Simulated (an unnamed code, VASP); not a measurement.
# SiSn5: VASP beside the unnamed code

Contents of INCAR:

```
  PREC = Accurate
  ENCUT = 600
  EDIFF = 1E-6
  ISMEAR = 0
  SIGMA = 0.1
  LREAL = F
  LASPH = T
  NELM = 100
  ALGO = Normal
  ISIF = 3
  LWAVE = F
  LCHARG = F
  GGA = PE
  IBRION = 2
  NSW = 90
  EDIFFG = -0.04
```

File KPOINTS:

```
regular mesh
0
Gamma
  6 6 1
```

File POSCAR:

```
SiSn5
1.0
    3.1707991900      0.0000000000      0.0000000000
   -1.5853995900      2.7459926500      0.0000000000
    0.0000000000      0.0000000000     17.8653885700
Si Sn
1 5
Direct
    0.0000000000      0.0000000000      0.0000000000
    0.0000000000      0.0000000000      0.8333333300
    0.0000000000      0.0000000000      0.1666666700
    0.0000000000      0.0000000000      0.3333333300
    0.0000000000      0.0000000000      0.5000000000
    0.0000000000      0.0000000000      0.6666666700
```

Input for the unnamed code:

```yaml
crystal:
  lattice:
    - [3.17079919, 0.0, 0.0]
    - [-1.58539959, 2.74599265, 0.0]
    - [0.0, 0.0, 17.86538857]
  atoms:
    - { symbol: Si, position: [0.0, 0.0, 0.0] }
    - { symbol: Sn, position: [0.0, 0.0, 0.83333333] }
    - { symbol: Sn, position: [0.0, 0.0, 0.16666667] }
    - { symbol: Sn, position: [0.0, 0.0, 0.33333333] }
    - { symbol: Sn, position: [0.0, 0.0, 0.5] }
    - { symbol: Sn, position: [0.0, 0.0, 0.66666667] }
basis:
  ecutwfc: 420
kpoints:
  mp_grid: { grid: [6, 6, 1] }
hamiltonian:
  xc: pbe
scf:
  occupations: { method: gaussian, width: 0.1 }
  lower_state_search: "off"
output:
  forces: true
  stress: true
  eigenvalues: true
relax:
  adjacent_minimum: "off"
  f_tol: 0.04
  max_steps: 70
  cell: { stress_tol: 0.4 }
```

Alike in both runs: task relaxation of cell and atoms; functional PBE; k mesh 6 × 6 × 1; occupations gaussian, width 0.1 eV; no spin polarisation.

|  | VASP | unnamed code |
| --- | --- | --- |
| version | VASP 6.6.1 | unnamed code |
| potentials or method | VASP PAW PBE potentials, release 64 (Si, Sn_d), cutoff 600 eV | scalar-relativistic, plane waves, PAW |
| valence electrons in the cell | 74 | 74 |

|  | VASP | unnamed code | unnamed code less VASP |
| --- | --- | --- | --- |
| gap on the k mesh at the Fermi level, each at its own relaxed structure (eV) | none | none | - |
| relaxed volume (Å³/atom) | 26.58 | 26.65 | +0.063 |
| relaxed cell length with the largest relative difference (Å) | 18.233 | 18.262 | +0.0292 |

A gap of «none» marks a metal or a gap that the smearing closes.

The k mesh is coarse, so the values compare programs but aren't converged. Noted on VASP's run: too few bands were computed for a metal, which may touch its energy and stress.

Run times:

- unnamed code: 9.7 s of wall time on 1 thread of an Intel Xeon 6975P-C (Granite Rapids), started by `dft run input.yaml --threads 1 --pin off --max-ram 2560MiB --backend cpu --events-out ev --progress --plain --runs-dir out`.

Each time is that of a single run on a host shared with other jobs, which can slow it. The unnamed code's time covers its whole relaxation, of 5 steps. The unnamed code was a development build.

A second look at the settings:

The output of the VASP run above holds a warning:

```
Your highest band is occupied at some k-points! Unless you are
performing a calculation for an insulator or semiconductor, without
unoccupied bands, you have included TOO FEW BANDS!! Please increase
the parameter NBANDS in file INCAR to ensure that the highest band
is unoccupied at all k-points. It is always recommended to include
a few unoccupied bands to accelerate the convergence of
molecular-dynamics runs (even for insulators or semiconductors),
since the presence of unoccupied bands improves wavefunction
prediction and helps to suppress 'band-crossings'.
```

With 44 bands the highest one wasn't always empty. A run without an empty band can't tell whether further states should be occupied, and if they should, its results are off.

The run was repeated with this line in the INCAR, all else as before:

```
NBANDS = 62
```

The warning no longer appears.

|  | first run | second run |
| --- | --- | --- |
| relaxed volume per atom (Å³) | 26.58 | 26.55 |
| relaxed length of the third cell vector (Å) | 18.233 | 18.249 |

Here the values hardly move, which could only be known by checking.

Both runs used VASP 6.6.1, the later one in a build with local bug fixes.
